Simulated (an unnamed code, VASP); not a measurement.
# Cross-check of Al between VASP and the unnamed code, part 2 of 3

One calculation is typed for both programs; each brings its own data sets. How far apart do they land? Of the first pair: The structure shown is the end of the unnamed-code relaxation below.

VASP 6.6.1 and the unnamed code.

So far: Set-up; the unnamed code: relaxation, LDA.

### Step 3. VASP: single point, LDA, relaxed cell, pair 1

Level of this step: LDA; plane waves and PAW (Al) (VASP).

The same cell, functional (in two slightly different forms), mesh and smearing now go to VASP, with its own data sets.

Lines of VASP's logs that name or quote its potential files are left out.

File INCAR:

```
SYSTEM = Al
PREC = Accurate
ENCUT = 400
EDIFF = 1E-06
NELM = 120
ISMEAR = 1
SIGMA = 0.15
LREAL = .FALSE.
ALGO = Normal
GGA = PW92
NBANDS = 13
LORBIT = 11
LWAVE = .FALSE.
LCHARG = .FALSE.
ISIF = 2
LDIPOL = .TRUE.
IDIPOL = 3
DIPOL = 0.5 0.5 0.263
LVHAR = .TRUE.
LASPH = .TRUE.
GGA_COMPAT = .FALSE.
NELMDL = -8
KPAR = 2
```

File POSCAR:

```
Al
1.0
    2.7659423349      0.0000027950      0.0000000000
   -1.3829735880      2.3953749299      0.0000000000
    0.0000000000      0.0000000000     42.4600031270
Al
5
Direct
    0.0000000000      0.0000000000      0.1523886527
    0.3333333333      0.6666666667      0.2077724959
    0.6666666667      0.3333333333      0.2629531130
    0.0000000000      0.0000000000      0.3181337301
    0.3333333333      0.6666666667      0.3735175733
```

File KPOINTS:

```
Automatic mesh
0
Gamma
12 12 1
0 0 0
```

Potentials, in the order of the species: Al (LDA family, release 64).

The run is started by

```console
$ mpirun -np 2 vasp_std
```

Some long numbers in the logs are rounded to 6 decimals here.

The log of the run:

```text
[banner, memory and clock lines left out]
running    2 mpi-ranks, on    1 nodes
 distrk:  each k-point on    1 cores,    2 groups
 distr:  one band on    1 cores,    1 groups

 POSCAR found type information on POSCAR Al
 POSCAR found :  1 types and       5 ions
|                                                                             |
|               ----> ADVICE to this user running VASP <----                  |
|                                                                             |
|     You enforced a specific xc type in the INCAR file but a different       |
|     [... a line on the potential file left out ...]
|     I HOPE YOU KNOW WHAT YOU ARE DOING!                                     |
|                                                                             |

 LDA part: xc-table for (Slater(with rela. corr.)+PW92), standard interpolation
 POSCAR, INCAR and KPOINTS ok, starting setup
 FFT: planning ... GRIDC
 FFT: planning ... GRID_SOFT
 FFT: planning ... GRID
 WAVECAR not read
 entering main loop
       N       E                     dE             d eps       ncg     rms          rms(c)
DAV:   1     0.503059934728E+02    0.50306E+02   -0.40613E+03   502   0.624E+02
DAV:   2    -0.183468706947E+02   -0.68653E+02   -0.61046E+02   712   0.126E+02
DAV:   3    -0.208470965791E+02   -0.25002E+01   -0.24490E+01   668   0.259E+01
DAV:   4    -0.209216222161E+02   -0.74526E-01   -0.74477E-01   756   0.583E+00
DAV:   5    -0.209256351019E+02   -0.40129E-02   -0.40126E-02   820   0.118E+00
DAV:   6    -0.209257198515E+02   -0.84750E-04   -0.84745E-04   797   0.159E-01
DAV:   7    -0.209257252239E+02   -0.53724E-05   -0.53722E-05   807   0.305E-02
DAV:   8    -0.209257254507E+02   -0.22678E-06   -0.22688E-06   628   0.534E-03    0.354E+00
DAV:   9    -0.205064601764E+02    0.41927E+00   -0.31174E+00   544   0.962E+00    0.239E+00
DAV:  10    -0.202557447078E+02    0.25072E+00   -0.13163E+00   554   0.802E+00    0.143E+00
DAV:  11    -0.201464145416E+02    0.10933E+00   -0.34461E-01   594   0.309E+00    0.343E-01
DAV:  12    -0.201460037001E+02    0.41084E-03   -0.27612E-02   651   0.966E-01    0.283E-01
DAV:  13    -0.201448762009E+02    0.11275E-02   -0.17855E-03   719   0.255E-01    0.212E-01
DAV:  14    -0.201419768244E+02    0.28994E-02   -0.22095E-03   614   0.204E-01    0.467E-02
[...]
DAV:  19    -0.201429104227E+02   -0.11015E-03   -0.51795E-06   523   0.914E-03    0.717E-03
DAV:  20    -0.201430632863E+02   -0.15286E-03   -0.17967E-05   508   0.109E-02    0.382E-03
DAV:  21    -0.201430770800E+02   -0.13794E-04   -0.35563E-07   531   0.331E-03    0.162E-03
DAV:  22    -0.201431287862E+02   -0.51706E-04   -0.35724E-06   460   0.450E-03    0.107E-03
DAV:  23    -0.201431388706E+02   -0.10084E-04   -0.44462E-07   496   0.215E-03    0.896E-04
DAV:  24    -0.201431431531E+02   -0.42825E-05   -0.10390E-07   448   0.118E-03    0.371E-04
DAV:  25    -0.201431457617E+02   -0.26086E-05   -0.86479E-08   418   0.840E-04    0.381E-04
DAV:  26    -0.201431462147E+02   -0.45294E-06   -0.51753E-09   355   0.375E-04
   1 F= -.20143146E+02 E0= -.20142536E+02  d E =-.183157E-02
```

OUTCAR, selected parts (step 3):

```text
ion  position               nearest neighbor table
   1  0.000  0.000  0.152-   2 2.84   2 2.84   2 2.84
   2  0.333  0.667  0.208-   3 2.84   3 2.84   3 2.84   1 2.84   1 2.84   1 2.84
   3  0.667  0.333  0.263-   2 2.84   2 2.84   4 2.84   4 2.84   4 2.84   2 2.84
   4  0.000  0.000  0.318-   3 2.84   3 2.84   3 2.84   5 2.84   5 2.84   5 2.84
   5  0.333  0.667  0.374-   4 2.84   4 2.84   4 2.84

  LATTYP: Found a hexagonal cell.
 ALAT       =     2.7659423349
 C/A-ratio  =    15.3510080782

 Subroutine GETGRP returns: Found 12 space group operations
 (whereof  6 operations were pure point group operations)

The static configuration has the point symmetry C_3v.
 The point group associated with its full space group is D_3d.

 Found     19 irreducible k-points:

   k-points           NKPTS =     19   k-points in BZ     NKDIM =     19   number of bands    NBANDS=     13

   dimension x,y,z NGX =    18 NGY =   18 NGZ =  280
   dimension x,y,z NGXF=    36 NGYF=   36 NGZF=  560

   ENCUT  =  400.0 eV  29.40 Ry    5.42 a.u.   4.51  4.51 69.24*2*pi/ulx,y,z

   NELECT =      15.0000    total number of electrons

 k-points in reciprocal lattice and weights: Automatic mesh
   0.00000000  0.00000000  0.00000000       0.007
   0.08333333  0.00000000  0.00000000       0.042
   0.16666667  0.00000000  0.00000000       0.042
   0.25000000  0.00000000  0.00000000       0.042
   0.33333333  0.00000000  0.00000000       0.042
   0.41666667  0.00000000  0.00000000       0.042
   0.50000000  0.00000000  0.00000000       0.021
   0.08333333  0.08333333  0.00000000       0.042
   0.16666667  0.08333333  0.00000000       0.083
[...]
0.33333333  0.25000000  0.00000000       0.083
   0.33333333  0.33333333  0.00000000       0.014

 dipolmoment           0.000000      0.000000     -0.000000 electrons x Angstroem

 average (electrostatic) potential at core
       1 -79.3936       2 -79.2931       3 -79.2948       4 -79.2931       5 -79.3936

 E-fermi :  -0.6198

 k-point     1 :       0.0000    0.0000    0.0000
  band No.  band energies     occupation
    ...
      3     -10.1692      2.00000
      4      -8.6672      2.00000
      5      -6.7942      2.00000
      6      -4.6589      2.00000
      7      -2.2859      2.00000
      8       0.0915     -0.00000
      9       2.0720     -0.00000
     10       3.1715      0.00000
     11       3.4982      0.00000
     12       3.7363      0.00000
    ...

 k-point     2 :       0.0833    0.0000    0.0000
  band No.  band energies     occupation
    ...
      3      -9.9927      2.00000
      4      -8.4920      2.00000
      5      -6.6192      2.00000
      6      -4.4919      2.00000
      7      -2.1193      2.00000
      8       0.2559     -0.00000
      9       2.2389     -0.00000
     10       3.3463      0.00000
     11       3.6794      0.00000
     12       3.9165      0.00000
    ...

 k-point     3 :       0.1667    0.0000    0.0000
  band No.  band energies     occupation
    ...
      3      -9.4648      2.00000
      4      -7.9682      2.00000
      5      -6.0972      2.00000
      6      -3.9915      2.00000
      7      -1.6240      2.00000
      8       0.7375     -0.00000
      9       2.7157      0.00000
     10       3.8518      0.00000
     11       4.2193      0.00000
     12       4.4458      0.00000
    ...

  Total        0.0377834      0.0377834      0.0071063     -0.0000000      0.0000000     -0.0000000
  in kB        0.2151866      0.2151866      0.0404723     -0.0000000      0.0000000     -0.0000000
  external PRESSURE =       0.1569485 kB  Pullay stress =       0.0000000 kB

  energy-cutoff  :      400.00
  volume of cell :      281.32
      direct lattice vectors                 reciprocal lattice vectors
     2.765942335  0.000002795  0.000000000     0.361540226  0.208735834  0.000000000
    -1.382973588  2.395374930  0.000000000    -0.000000422  0.417470937  0.000000000
     0.000000000  0.000000000 42.460003127     0.000000000  0.000000000  0.023551576

 POSITION                                       TOTAL-FORCE (eV/Angst)
 -----------------------------------------------------------------------------------
      0.00000      0.00000      6.47042         0.000000     -0.000000     -0.001329
     -0.00000      1.59692      8.82202        -0.000000     -0.000000     -0.000817
      1.38297      0.79846     11.16499         0.000000     -0.000000      0.000000
      0.00000      0.00000     13.50796        -0.000000      0.000000      0.000817
     -0.00000      1.59692     15.85956         0.000000      0.000000      0.001329
 -----------------------------------------------------------------------------------
    total drift:                               -0.000000      0.000000      0.000008

  FREE ENERGIE OF THE ION-ELECTRON SYSTEM (eV)
  ---------------------------------------------------
  free  energy   TOTEN  =       -20.1431462147 eV

  energy  without entropy=      -20.1413146404  energy(sigma->0) =      -20.14253569

 vacuum level on the upper side and lower side of the slab         3.527         3.527

 total charge
# of ion       s       p       d       tot
------------------------------------------
    1        0.458   0.340   0.000   0.798
    2        0.441   0.369   0.000   0.810
    3        0.444   0.366   0.000   0.810
    4        0.441   0.369   0.000   0.810
    5        0.458   0.340   0.000   0.798
--------------------------------------------------
tot          2.242   1.784   0.000   4.026

[... 3 further parts left out ...]
```

This run has no spin polarisation. Its electron count is odd, so without a moment it is a metal by construction.

### Step 4. Comparison

Known differences besides the potentials themselves: the unnamed code cuts the interaction across the vacuum, VASP repeats the sheet with a dipole correction; the cutoff is 420 eV in the unnamed code and 400 eV in VASP; VASP's log shows a relativistic correction to its local exchange, the unnamed code's none. Total energies have different zeros and are not compared.

With vacuum in the cell, a pressure given here is an average over mostly empty space and none of the material.

### Step 5. The unnamed code: relaxation, LDA

The two programs are compared at the cell with which this relaxation starts, whose forces are those of its first step.

The structure compared here is the start of the unnamed-code relaxation; VASP solves that cell, so the two are compared at the walk's first step.

File input.yaml:

```yaml
crystal:
  lattice:
    - [2.85671, 0.0, 0.0]
    - [-1.42836, 2.47398, 0.0]
    - [0.0, 0.0, 22.32998]
  atoms:
    - { symbol: Al, position: [0.0, 0.0, 0.291088] }
    - { symbol: Al, position: [0.333333, 0.666667, 0.395544] }
    - { symbol: Al, position: [0.666667, 0.333333, 0.5] }
    - { symbol: Al, position: [0.0, 0.0, 0.604456] }
    - { symbol: Al, position: [0.333333, 0.666667, 0.708912] }
  periodic: [true, true, false]
kpoints:
  mp_grid: { grid: [12, 12, 1] }
hamiltonian:
  xc: lda
scf:
  occupations: { method: gaussian, width: 0.1 }
output:
  forces: true
  stress: true
  eigenvalues: true
  write_density: true
  write_potential: true
  elf: true
  volumetric_format: npy
relax:
  adjacent_minimum: "off"
  f_tol: 0.005
  max_steps: 80
  cell: { stress_2d_tol: 0.02 }
```

The run is started by

```console
$ dft run input.yaml --threads 8 --pin off --max-ram 14336MiB --backend cpu --events-out ev --progress --plain --runs-dir out
```

The log of the run:

```text
[...]
cell:  # Å, volume = 281.3176 Å³
    - [2.765942, 2.7950311004745363e-6, 0]
    - [-1.382974, 2.395375, 0]
    - [0, 0, 42.46000312704]
  atoms:
    - { symbol: Al, position: [1.3313734498154475e-18, -3.02739050353263e-17, 0.152389] }
    - { symbol: Al, position: [0.333333, 0.666667, 0.207772] }
    - { symbol: Al, position: [0.666667, 0.333333, 0.262953] }
    - { symbol: Al, position: [1.0319356219958432e-18, -3.087277964277542e-17, 0.318134] }
    - { symbol: Al, position: [0.333333, 0.666667, 0.373518] }
[key lines of the parts left out:]
SCF converged after 6 iterations
Free energy (F): -2563.609416 eV
Fermi energy:    -4.153740 eV
P = ½ c Tr σ = 0.0052 N/m
```

Elapsed: 7.4 s, on 8 threads of Intel Xeon Platinum 8488C (Sapphire Rapids), shared host; peak memory 0.7 GiB.

### Step 6. VASP: single point, LDA, start cell, pair 2

The same cell, functional (in two slightly different forms), mesh and smearing now go to VASP, with its own data sets.

Changes to INCAR since step 3:

```diff
@@ -5,4 +5,4 @@
 NELM = 120
-ISMEAR = 1
-SIGMA = 0.15
+ISMEAR = 0
+SIGMA = 0.1
 LREAL = .FALSE.
```

File POSCAR:

```
Al
1.0
    2.8567080000      0.0000030000      0.0000000000
   -1.4283570000      2.4739800000      0.0000000000
    0.0000000000      0.0000000000     42.4600030000
Al
5
Direct
    0.0000000000      0.0000000000      0.1530849868
    0.3333333333      0.6666666667      0.2080190621
    0.6666666667      0.3333333333      0.2629531138
    0.0000000000      0.0000000000      0.3178871655
    0.3333333333      0.6666666667      0.3728212407
```

KPOINTS is that of step 3.

The run is started by

```console
$ mpirun -np 2 vasp_std
```

The log of the run:

```text
[banner, memory and clock lines left out]
running    2 mpi-ranks, on    1 nodes
[...]
[... a notice as in an earlier step ...]

 LDA part: xc-table for (Slater(with rela. corr.)+PW92), standard interpolation
 POSCAR, INCAR and KPOINTS ok, starting setup
[...]
entering main loop
       N       E                     dE             d eps       ncg     rms          rms(c)
DAV:   1     0.457317609808E+02    0.45732E+02   -0.39459E+03   502   0.618E+02
DAV:   2    -0.183006003080E+02   -0.64032E+02   -0.57180E+02   720   0.122E+02
DAV:   3    -0.206472069920E+02   -0.23466E+01   -0.23043E+01   645   0.249E+01
DAV:   4    -0.207333484992E+02   -0.86142E-01   -0.86051E-01   742   0.618E+00
[...]
DAV:  25    -0.200394229129E+02   -0.29807E-05   -0.89979E-08   413   0.113E-03    0.679E-04
DAV:  26    -0.200394240642E+02   -0.11512E-05   -0.24382E-08   422   0.576E-04    0.255E-04
DAV:  27    -0.200394243567E+02   -0.29256E-06   -0.34618E-09   347   0.298E-04
   1 F= -.20039424E+02 E0= -.20033952E+02  d E =-.109445E-01
```

Hardware: 2 MPI ranks of Intel Xeon Platinum 8259CL at 2.50GHz (Skylake/Cascade Lake), shared host.

Parts of OUTCAR (step 6):

```text
  Total       -3.1609649     -3.1609644     -0.7957415      0.0000005     -0.0000000     -0.0000000
  in kB      -16.8767159    -16.8767132     -4.2485454      0.0000027     -0.0000000     -0.0000000
  external PRESSURE =     -12.6673248 kB  Pullay stress =       0.0000000 kB

 POSITION                                       TOTAL-FORCE (eV/Angst)
 -----------------------------------------------------------------------------------
      0.00000      0.00000      6.49999        -0.000000      0.000000      0.041802
     -0.00000      1.64932      8.83249         0.000000     -0.000000      0.085143
      1.42835      0.82466     11.16499         0.000000      0.000000     -0.000000
      0.00000      0.00000     13.49749         0.000000      0.000000     -0.085143
     -0.00000      1.64932     15.82999        -0.000000     -0.000000     -0.041802
 -----------------------------------------------------------------------------------
    total drift:                                0.000000     -0.000000      0.000005

  FREE ENERGIE OF THE ION-ELECTRON SYSTEM (eV)
  ---------------------------------------------------
  free  energy   TOTEN  =       -20.0394243567 eV

  energy  without entropy=      -20.0284798710  energy(sigma->0) =      -20.03395211

[... 1 part as in an earlier step ...]

[... 2 further parts left out ...]
[key lines of the parts left out:]
E-fermi :  -0.9527
```

The run ends at a pressure of -1.27 GPa, with forces up to 0.085 eV/Å.

### Step 7. Differences

What differs besides the data sets and the points named for the pairs above, as far as they apply: the unnamed code takes its cutoff from its data sets, VASP runs at 400 eV. Total energies have different zeros and are not compared.

Forces (eV/Å; atoms numbered as in POSCAR):

```tsv
atom	unnamed code x, y, z	VASP x, y, z
Al1	0.000, 0.000, 0.044	0.000, 0.000, 0.042
Al2	0.000, 0.000, 0.085	0.000, 0.000, 0.085
Al3	0.000, 0.000, 0.000	0.000, 0.000, 0.000
Al4	0.000, 0.000, -0.085	0.000, 0.000, -0.085
Al5	0.000, 0.000, -0.044	0.000, 0.000, -0.042
```

The forces differ by 0.7 meV/Å r.m.s., which is 2.1 % of the r.m.s. force of 0.035 eV/Å (both taken over all components). With vacuum in the cell, a pressure given here is an average over mostly empty space and none of the material.

[end of part 2 of 3]

[Lines on the potential files, build, host, timing and source positions are cut from VASP's logs without a mark.]

[Logs are printed without paths, hosts, clocks, repeated set-up lines and the standing remarks that a program may print on its own settings, such as how far it seeks lower states.]

[Hosts, paths, dates, database ids (printed as entryN), source tags and the programs' standing remarks are cut or masked in the printed files.]
